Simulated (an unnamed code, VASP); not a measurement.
# LiSe4: VASP beside the unnamed code

File INCAR:

```
SYSTEM = LiSe4
PREC = Accurate
ENCUT = 600
EDIFF = 1E-6
ISMEAR = 0
SIGMA = 0.1
LREAL = .FALSE.
LASPH = .TRUE.
NELM = 100
ALGO = Normal
ISIF = 3
LWAVE = .FALSE.
LCHARG = .FALSE.
GGA = PE
IVDW = 12
IBRION = 2
NSW = 100
EDIFFG = -0.01
```

Contents of KPOINTS:

```
Automatic mesh
0
G
  8 8 10
  0 0 0
```

Contents of POSCAR:

```
LiSe4
1.0
    5.3974257779      0.0000000000      0.0000000000
    0.0000000000      5.3974257779      0.0000000000
    0.0000000000      0.0000000000      3.8174345546
Li Se
1 4
Direct
    0.5000000000      0.5000000000      0.5000000000
    0.2421005842      0.7578994158      0.0000000000
    0.2421005842      0.2421005842      0.0000000000
    0.7578994158      0.7578994158      0.0000000000
    0.7578994158      0.2421005842      0.0000000000
```

Input for the unnamed code:

```yaml
crystal:
  lattice:
    - [5.3974257779, 0.0, 0.0]
    - [0.0, 5.3974257779, 0.0]
    - [0.0, 0.0, 3.8174345546]
  atoms:
    - { symbol: Li, position: [0.5, 0.5, 0.5] }
    - { symbol: Se, position: [0.2421005842, 0.7578994158, 0.0] }
    - { symbol: Se, position: [0.2421005842, 0.2421005842, 0.0] }
    - { symbol: Se, position: [0.7578994158, 0.7578994158, 0.0] }
    - { symbol: Se, position: [0.7578994158, 0.2421005842, 0.0] }
basis:
  ecutwfc: 420
kpoints:
  mp_grid: { grid: [8, 8, 10] }
hamiltonian:
  xc: pbe
  dispersion: d3bj
scf:
  occupations: { method: gaussian, width: 0.1 }
output:
  forces: true
  stress: true
  eigenvalues: true
  write_density: true
  write_potential: true
  elf: true
  volumetric_format: npy
relax:
  adjacent_minimum: "off"
  f_tol: 0.01
  max_steps: 80
  cell: { stress_tol: 0.05 }
```

Alike in both runs: task relaxation of cell and atoms; functional PBE; dispersion D3(BJ); k mesh 8 × 8 × 10; occupations gaussian, width 0.1 eV; no spin polarisation.

|  | VASP | unnamed code |
| --- | --- | --- |
| version | VASP 6.6.1 | unnamed code |
| potentials or method | VASP PAW PBE potentials, release 64 (Li_sv, Se), cutoff 600 eV | scalar-relativistic, plane waves, PAW |
| valence electrons in the cell | 27 | 67 |

```csv
,VASP,unnamed code,unnamed code less VASP
"gap on the k mesh at the Fermi level, each at its own relaxed structure (eV)",none,none,-
relaxed volume (Å³/atom),22.16,22.15,-0.011
relaxed cell length with the largest relative difference (Å),3.828,3.823,-0.0053
```

A gap of «none» marks a metal or a gap that the smearing closes. VASP's potentials hold 27 valence electrons a cell and the unnamed code's 67, so a difference there can come from the potentials and not from the codes.

Noted on VASP's run: the cutoff is short for stress, so the pressure is rough; too few bands were computed for a metal, which may touch its energy and stress.

How long it took:

- unnamed code: 67 s of wall time on 1 thread of an Intel Xeon 6975P-C (Granite Rapids), started by `dft run input.yaml --threads 1 --pin off --max-ram 2048MiB --backend cpu --events-out ev --progress --plain --runs-dir out`.

Each run was timed once on a shared host, so it is rough. The unnamed code's time covers its whole relaxation, of 6 steps. The unnamed code was a development build. These times show the scale of the cost.

A closer look at the VASP input:

The output of the VASP run above holds a warning:

```
Your highest band is occupied at some k-points! Unless you are
performing a calculation for an insulator or semiconductor, without
unoccupied bands, you have included TOO FEW BANDS!! Please increase
the parameter NBANDS in file INCAR to ensure that the highest band
is unoccupied at all k-points. It is always recommended to include
a few unoccupied bands to accelerate the convergence of
molecular-dynamics runs (even for insulators or semiconductors),
since the presence of unoccupied bands improves wavefunction
prediction and helps to suppress 'band-crossings'.
```

With 17 bands the highest one wasn't always empty. A run without an empty band can't tell whether further states should be occupied, and if they should, its results are off.

So the calculation was run again with this line in the INCAR, all else as before:

```
NBANDS = 24
```

The warning no longer appears.

|  | first run | second run |
| --- | --- | --- |
| relaxed volume per atom (Å³) | 22.16 | 22.18 |
| relaxed length of the third cell vector (Å) | 3.828 | 3.830 |

Here the values hardly move, which could only be known by checking.

Both runs used VASP 6.6.1, the later one in a build with local bug fixes.
